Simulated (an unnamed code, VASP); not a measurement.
# Cross-check of GaAs between VASP and the unnamed code, part 2 of 2

Aim: how closely do two programs agree when they are given the same cell, functional and k mesh? The structure shown comes from an earlier run, which isn't shown and may have moved the atoms alone.

VASP 6.6.1 and the unnamed code.

So far: The starting structure; the unnamed code: elastic constants, LDA.

### Step 3. VASP: elastic constants, LDA

Level of this step: LDA; plane waves and PAW (Ga_d, As) (VASP).

The same cell, functional (in two slightly different forms) and mesh now go to VASP, with its own data sets.

Lines of VASP's logs that name or quote its potential files are left out.

File INCAR:

```
SYSTEM = GaAs
PREC = Accurate
ENCUT = 500
EDIFF = 1E-08
NELM = 120
ISMEAR = 0
SIGMA = 0.01
LREAL = .FALSE.
ALGO = Normal
GGA = CA
NBANDS = 15
LORBIT = 11
LWAVE = .FALSE.
LCHARG = .FALSE.
ISIF = 3
IBRION = 6
NFREE = 2
POTIM = 0.015
NSW = 1
LASPH = .TRUE.
GGA_COMPAT = .FALSE.
EFERMI = MIDGAP
KPAR = 2
```

File POSCAR:

```
GaAs
1.0
   -2.7639386362      0.0000000000      2.7639386362
    0.0000000000      2.7639386362      2.7639386362
   -2.7639386362      2.7639386362      0.0000000000
Ga As
1 1
Direct
    0.0000000000      0.0000000000      0.0000000000
    0.2500000000      0.2500000000      0.2500000000
```

File KPOINTS:

```
Automatic mesh
0
Gamma
8 8 8
0 0 0
```

PAW data sets: Ga_d and As (LDA family, release 64).

Started as:

```
mpirun -np 2 vasp_std
```

Log:

```text
[banner, memory and clock lines left out]
running    2 mpi-ranks, on    1 nodes
 distrk:  each k-point on    1 cores,    2 groups
 distr:  one band on    1 cores,    1 groups

 POSCAR found type information on POSCAR GaAs
 POSCAR found :  2 types and       2 ions
 LDA part: xc-table for (Slater(with rela. corr.)+CA(PZ))
 , standard interpolation
 POSCAR, INCAR and KPOINTS ok, starting setup
 FFT: planning ... GRIDC
 FFT: planning ... GRID_SOFT
 FFT: planning ... GRID
 WAVECAR not read
 entering main loop
       N       E                     dE             d eps       ncg     rms          rms(c)
DAV:   1     0.782660915363E+02    0.78266E+02   -0.87750E+03   910   0.162E+03
DAV:   2    -0.396946831961E+01   -0.82236E+02   -0.78538E+02   996   0.307E+02
DAV:   3    -0.978123970845E+01   -0.58118E+01   -0.57947E+01  1080   0.665E+01
DAV:   4    -0.986639565579E+01   -0.85156E-01   -0.85146E-01  1027   0.896E+00
DAV:   5    -0.986764477461E+01   -0.12491E-02   -0.12491E-02  1144   0.944E-01    0.323E+00
DAV:   6    -0.966620655585E+01    0.20144E+00   -0.23471E-01  1347   0.932E+00    0.190E+00
DAV:   7    -0.961880280646E+01    0.47404E-01   -0.74779E-02  1219   0.220E+00    0.531E-01
DAV:   8    -0.961571546079E+01    0.30873E-02   -0.97358E-03  1073   0.115E+00    0.126E-01
DAV:   9    -0.961567143615E+01    0.44025E-04   -0.74573E-04  1088   0.329E-01    0.408E-02
DAV:  10    -0.961567455677E+01   -0.31206E-05   -0.45455E-05  1352   0.830E-02    0.215E-02
DAV:  11    -0.961567918151E+01   -0.46247E-05   -0.70825E-06   982   0.413E-02    0.300E-03
DAV:  12    -0.961567905646E+01    0.12505E-06   -0.54525E-07  1303   0.112E-02    0.220E-03
DAV:  13    -0.961567905623E+01    0.23374E-09   -0.65148E-08  1060   0.230E-03
   1 F= -.96156791E+01 E0= -.96156791E+01  d E =0.000000E+00
[... from here on, the cycles between the ionic steps are left out ...]
   2 F= -.96262835E+01 E0= -.96262835E+01  d E =0.000000E+00
   3 F= -.95971096E+01 E0= -.95971096E+01  d E =0.000000E+00
   9 F= -.96129215E+01 E0= -.96129215E+01  d E =0.000000E+00
  10 F= -.96129214E+01 E0= -.96129214E+01  d E =0.000000E+00
  11 F= -.96129213E+01 E0= -.96129213E+01  d E =0.000000E+00
  12 F= -.96129212E+01 E0= -.96129212E+01  d E =0.000000E+00
  13 F= -.96129214E+01 E0= -.96129214E+01  d E =0.000000E+00
  14 F= -.96144666E+01 E0= -.96144666E+01  d E =0.000000E+00
  15 F= -.96144666E+01 E0= -.96144666E+01  d E =0.000000E+00
  16 F= -.96144714E+01 E0= -.96144714E+01  d E =0.000000E+00
 Finite differences progress:
  Degree of freedom:   8/  8
  Displacement:        1/  2
  Total:              15/ 16
 bond charge predicted
       N       E                     dE             d eps       ncg     rms          rms(c)
DAV:   1    -0.961385439387E+01    0.61706E-03   -0.27302E-01  2913   0.228E+00    0.142E-01
DAV:   2    -0.961456952659E+01   -0.71513E-03   -0.98048E-03  3718   0.651E-01    0.682E-02
DAV:   3    -0.961447565746E+01    0.93869E-04   -0.16360E-04  3385   0.144E-01    0.190E-02
DAV:   4    -0.961447153161E+01    0.41258E-05   -0.22340E-05  3975   0.443E-02    0.434E-03
DAV:   5    -0.961447142572E+01    0.10589E-06   -0.22240E-06  3194   0.135E-02    0.750E-04
DAV:   6    -0.961447144042E+01   -0.14702E-07   -0.13050E-07  3683   0.332E-03    0.432E-04
DAV:   7    -0.961447143990E+01    0.52478E-09   -0.45846E-09  2286   0.739E-04
  17 F= -.96144714E+01 E0= -.96144714E+01  d E =0.000000E+00
 Finite differences progress:
  Degree of freedom:   8/  8
  Displacement:        2/  2
  Total:              16/ 16
```

From OUTCAR (step 3):

```text
ion  position               nearest neighbor table
   1  0.000  0.000  0.000-   2 2.39   2 2.39   2 2.39   2 2.39
   2  0.250  0.250  0.250-   1 2.39   1 2.39   1 2.39   1 2.39

  LATTYP: Found a face centered cubic cell.
 ALAT       =     5.5278772724

 Subroutine GETGRP returns: Found 24 space group operations
 (whereof 24 operations were pure point group operations)

The static configuration has the point symmetry T_d .

 Found     29 irreducible k-points:

   k-points           NKPTS =     29   k-points in BZ     NKDIM =     29   number of bands    NBANDS=     15

   dimension x,y,z NGX =    30 NGY =   30 NGZ =   30
   dimension x,y,z NGXF=    60 NGYF=   60 NGZF=   60

   ENCUT  =  500.0 eV  36.75 Ry    6.06 a.u.   7.13  7.13  7.13*2*pi/ulx,y,z

   NELECT =      18.0000    total number of electrons

 k-points in reciprocal lattice and weights: Automatic mesh
   0.00000000  0.00000000  0.00000000       0.002
   0.12500000  0.00000000  0.00000000       0.016
   0.25000000  0.00000000  0.00000000       0.016
   0.37500000  0.00000000  0.00000000       0.016
   0.50000000  0.00000000  0.00000000       0.008
   0.12500000  0.12500000  0.00000000       0.012
   0.25000000  0.12500000  0.00000000       0.047
   0.37500000  0.12500000  0.00000000       0.047
   0.50000000  0.12500000  0.00000000       0.047
[...]
-0.37500000  0.50000000  0.12500000       0.023
  -0.25000000  0.50000000  0.25000000       0.012

 average (electrostatic) potential at core
       1 -66.9614       2 -53.1815

 E-fermi :   4.9205

 k-point     1 :       0.0000    0.0000    0.0000
  band No.  band energies     occupation
    ...
      5     -10.5018      2.00000
      6      -8.7989      2.00000
      7       4.4228      2.00000
      8       4.4722      2.00000
      9       4.5194      2.00000
     10       5.3215      0.00000
     11       8.1251      0.00000
     12       8.1569      0.00000
     13       8.1910      0.00000
     14      12.0331      0.00000
    ...

 k-point     2 :       0.1250    0.0000    0.0000
  band No.  band energies     occupation
    ...
      5     -10.5021      2.00000
      6      -8.5971      2.00000
      7       2.4516      2.00000
      8       4.1874      2.00000
      9       4.2497      2.00000
     10       6.2762      0.00000
     11       8.5074      0.00000
     12       8.5564      0.00000
     13       8.7239      0.00000
     14      13.0317      0.00000
    ...

 k-point     3 :       0.2500    0.0000    0.0000
  band No.  band energies     occupation
    ...
      5     -10.5016      2.00000
      6      -8.0324      2.00000
      7       0.1111      2.00000
      8       3.6954      2.00000
      9       3.7587      2.00000
     10       6.0326      0.00000
     11       9.0464      0.00000
     12       9.1243      0.00000
     13      10.6277      0.00000
     14      13.3743      0.00000
    ...

  Total        0.9698948      0.9729003      0.9729003      0.0000000     -0.1413275      0.0000000
  in kB       36.7976460     36.9116739     36.9116739      0.0000000     -5.3619410      0.0000000
  external PRESSURE =      36.8736646 kB  Pullay stress =       0.0000000 kB

  energy-cutoff  :      500.00
  volume of cell :       42.23
      direct lattice vectors                 reciprocal lattice vectors
    -2.763938636  0.000000000  2.763938636    -0.180901267 -0.180901267  0.180901267
     0.000000000  2.763938636  2.763938636     0.180901267  0.180901267  0.180901267
    -2.763938636  2.763938636  0.000000000    -0.180901267  0.180901267 -0.180901267

 POSITION                                       TOTAL-FORCE (eV/Angst)
 -----------------------------------------------------------------------------------
      0.00000      0.00000      0.00000        -0.161023      0.000000      0.000000
     -1.39697      1.38197      1.38197         0.161023      0.000000      0.000000
 -----------------------------------------------------------------------------------
    total drift:                               -0.000005     -0.000001     -0.000001

  FREE ENERGIE OF THE ION-ELECTRON SYSTEM (eV)
  ---------------------------------------------------
  free  energy   TOTEN  =        -9.6144714399 eV

  energy  without entropy=       -9.6144714399  energy(sigma->0) =       -9.61447144

  SYMMETRIZED ELASTIC MODULI (kBar)
 Direction    XX          YY          ZZ          XY          YZ          ZX
 --------------------------------------------------------------------------------
 XX        1305.1675    662.0280    662.0280     -0.0000      0.0000      0.0000
 YY         662.0280   1305.1675    662.0280     -0.0000     -0.0000      0.0000
 ZZ         662.0280    662.0280   1305.1675     -0.0000      0.0000     -0.0000
 XY          -0.0000     -0.0000     -0.0000    931.9543      0.0000      0.0000
 YZ           0.0000     -0.0000      0.0000      0.0000    931.9543      0.0000
 ZX           0.0000      0.0000     -0.0000      0.0000      0.0000    931.9543
 --------------------------------------------------------------------------------

 Eigenvectors and eigenvalues of the dynamical matrix
 ----------------------------------------------------

   1 f  =    8.526520 THz    53.573704 2PiTHz  284.414084 cm-1    35.262836 meV
             X         Y         Z           dx          dy          dz
      0.000000  0.000000  0.000000     0.000000    0.720008    0.000000
     -1.381969  1.381969  1.381969     0.000000   -0.693966    0.000000

   2 f  =    8.526520 THz    53.573704 2PiTHz  284.414084 cm-1    35.262836 meV
             X         Y         Z           dx          dy          dz
      0.000000  0.000000  0.000000     0.720008    0.000000    0.000000
     -1.381969  1.381969  1.381969    -0.693966    0.000000    0.000000

   3 f  =    8.526520 THz    53.573704 2PiTHz  284.414084 cm-1    35.262836 meV
             X         Y         Z           dx          dy          dz
      0.000000  0.000000  0.000000     0.000000    0.000000    0.720008
     -1.381969  1.381969  1.381969     0.000000    0.000000   -0.693966

   4 f/i=    0.003748 THz     0.023549 2PiTHz    0.125020 cm-1     0.015500 meV
             X         Y         Z           dx          dy          dz
      0.000000  0.000000  0.000000    -0.693966    0.000000    0.000000
     -1.381969  1.381969  1.381969    -0.720008    0.000000    0.000000

   5 f/i=    0.003748 THz     0.023549 2PiTHz    0.125020 cm-1     0.015500 meV
             X         Y         Z           dx          dy          dz
      0.000000  0.000000  0.000000     0.000000   -0.693966    0.000000
     -1.381969  1.381969  1.381969     0.000000   -0.720008    0.000000

   6 f/i=    0.003748 THz     0.023549 2PiTHz    0.125020 cm-1     0.015500 meV
             X         Y         Z           dx          dy          dz
      0.000000  0.000000  0.000000     0.000000    0.000000   -0.693966
     -1.381969  1.381969  1.381969     0.000000    0.000000   -0.720008

 ELASTIC MODULI CONTR FROM IONIC RELAXATION (kBar)
 Direction    XX          YY          ZZ          XY          YZ          ZX
 --------------------------------------------------------------------------------
 XX          -0.0000      0.0000      0.0000     -0.0000     -0.0000     -0.0000
 YY           0.0000     -0.0000     -0.0000     -0.0000      0.0000      0.0000
 ZZ           0.0000     -0.0000     -0.0000      0.0000     -0.0000      0.0000
 XY          -0.0000     -0.0000      0.0000   -313.9037      0.0000     -0.0000
 YZ          -0.0000      0.0000     -0.0000      0.0000   -313.9037      0.0000
 ZX          -0.0000      0.0000      0.0000     -0.0000      0.0000   -313.9037
 --------------------------------------------------------------------------------

 TOTAL ELASTIC MODULI (kBar)
 Direction    XX          YY          ZZ          XY          YZ          ZX
 --------------------------------------------------------------------------------
 XX        1305.1675    662.0280    662.0280     -0.0000      0.0000     -0.0000
 YY         662.0280   1305.1675    662.0280     -0.0000     -0.0000      0.0000
 ZZ         662.0280    662.0280   1305.1675     -0.0000      0.0000     -0.0000
 XY          -0.0000     -0.0000     -0.0000    618.0506      0.0000     -0.0000
 YZ           0.0000     -0.0000      0.0000      0.0000    618.0506      0.0000
 ZX          -0.0000      0.0000     -0.0000     -0.0000      0.0000    618.0506
 --------------------------------------------------------------------------------

 total charge
# of ion       s       p       d       tot
------------------------------------------
    1        0.895   0.877  10.006  11.778
    2        1.212   1.647   0.036   2.895
--------------------------------------------------
tot          2.107   2.523  10.042  14.673

[... 3 further parts left out ...]
```

CONTCAR:

```
GaAs
   1.00000000000000
    -2.7639386361999998    0.0000000000000000    2.7639386361999998
     0.0000000000000000    2.7639386361999998    2.7639386361999998
    -2.7639386361999998    2.7639386361999998    0.0000000000000000
  Ga              As
     1     1
Direct
     0.0000000000000000    0.0000000000000000    0.0000000000000000
     0.2527135189984939    0.2472864810015061    0.2527135189984939
```

Levels, forces or a CONTCAR printed for this step are those of its last displaced cell, not of the structure at rest.

### Step 4. Side by side

Known differences besides the potentials themselves: the two LDA forms differ slightly; fixed occupations in the unnamed code, narrow Gaussian smearing in VASP; the data sets hold 28 valence electrons in the unnamed code (on norm-conserving files, of PseudoDojo where its log says so) and 18 in VASP; the cutoff is 1088.46 eV in the unnamed code and 500 eV in VASP; VASP's log shows a relativistic correction to its local exchange, the unnamed code's none; VASP takes each elastic constant from one size of strain, the unnamed code from those that its log lists. Total energies have different zeros and are not compared.

The two programs side by side:

```
 quantity  unnamed  VASP  difference
C11 (GPa)   132.4  130.5     +1.41 %
C22 (GPa)   132.4  130.5     +1.41 %
C33 (GPa)   132.4  130.5     +1.41 %
C12 (GPa)    67.6   66.2     +2.13 %
C13 (GPa)    67.6   66.2     +2.13 %
C23 (GPa)    67.6   66.2     +2.13 %
C44 (GPa)    61.5   61.8     -0.56 %
C55 (GPa)    61.5   61.8     -0.56 %
C66 (GPa)    61.5   61.8     -0.56 %
```

### Step 5. Summary of results

```
difference in C12 (elastic constants, LDA) : 2.1 %
```

What this shows: The difference in C12 is 2.1 % (elastic constants, LDA), within the 5 % picked in this series as the mark of a large difference. The data sets hold unlike numbers of valence electrons (28 in the unnamed code and 18 in VASP), so part of the differences may come from the potentials. How closely two codes agree says nothing of how well the functional describes the real material.

### Correction: elastic constants of a cell under stress

The cell of VASP's elastic run in step 3 isn't at equilibrium: it stands at a pressure of 3.7 GPa. IBRION = 6 differentiates the stress times the volume, which gives the slope of stress against strain only at zero stress. Otherwise the constants that change the volume, C11 to C33, come out too low in a compressed cell and too high in a stretched one, each by about the size of the stress along its axis, and VASP doesn't warn of it.

The slopes can be measured directly. The cell is stretched and compressed by 1 % along x, y and z, the atoms are relaxed in each of the six cells, and the stresses are differenced. Six more cells at 0.5 % test the step. Changes to INCAR:

```diff
-ISIF = 3
+ISIF = 2
-IBRION = 6
+IBRION = 2
-NFREE = 2
-POTIM = 0.015
-NSW = 1
+NSW = 40
+EDIFFG = -0.002
```

The first run was on 2 MPI ranks of Intel Xeon Platinum 8488C (Sapphire Rapids), shared host. The new runs used another build of VASP 6.6.1, on 2 MPI ranks of AMD EPYC (Zen 3) in a virtual machine, shared host. In GPa, with Cij and Cji averaged:

| constant | first run | from ±1 % | from ±0.5 % | unnamed code |
| --- | --- | --- | --- | --- |
| C11 | 130.5 | 133.8 | 133.7 | 132.4 |
| C12 | 66.2 | 69.7 | 69.6 | 67.6 |
| mean of the nine (Voigt bulk modulus) | 87.6 | 91.1 | 91.0 | 89.2 |

Halving the strain moves no constant by more than 0.2 GPa. On average the direct constants lie 3.4 GPa above the first ones, close to the 3.7 GPa expected from the pressure. The unnamed code's mean less VASP's goes from +1.6 to -1.9 GPa. The shear constants weren't repeated. Relaxing the cell to zero stress before an elastic run avoids the question.

[Lines on the potential files, build, host, timing and source positions are cut from VASP's logs without a mark.]

[Logs are printed without paths, hosts, clocks, repeated set-up lines and the standing remarks that a program may print on its own settings, such as how far it seeks lower states.]

[Hosts, paths, dates, database ids (printed as entryN), source tags and the programs' standing remarks are cut or masked in the printed files.]

[VASP runs that did not converge can be left out without a line of their own.]
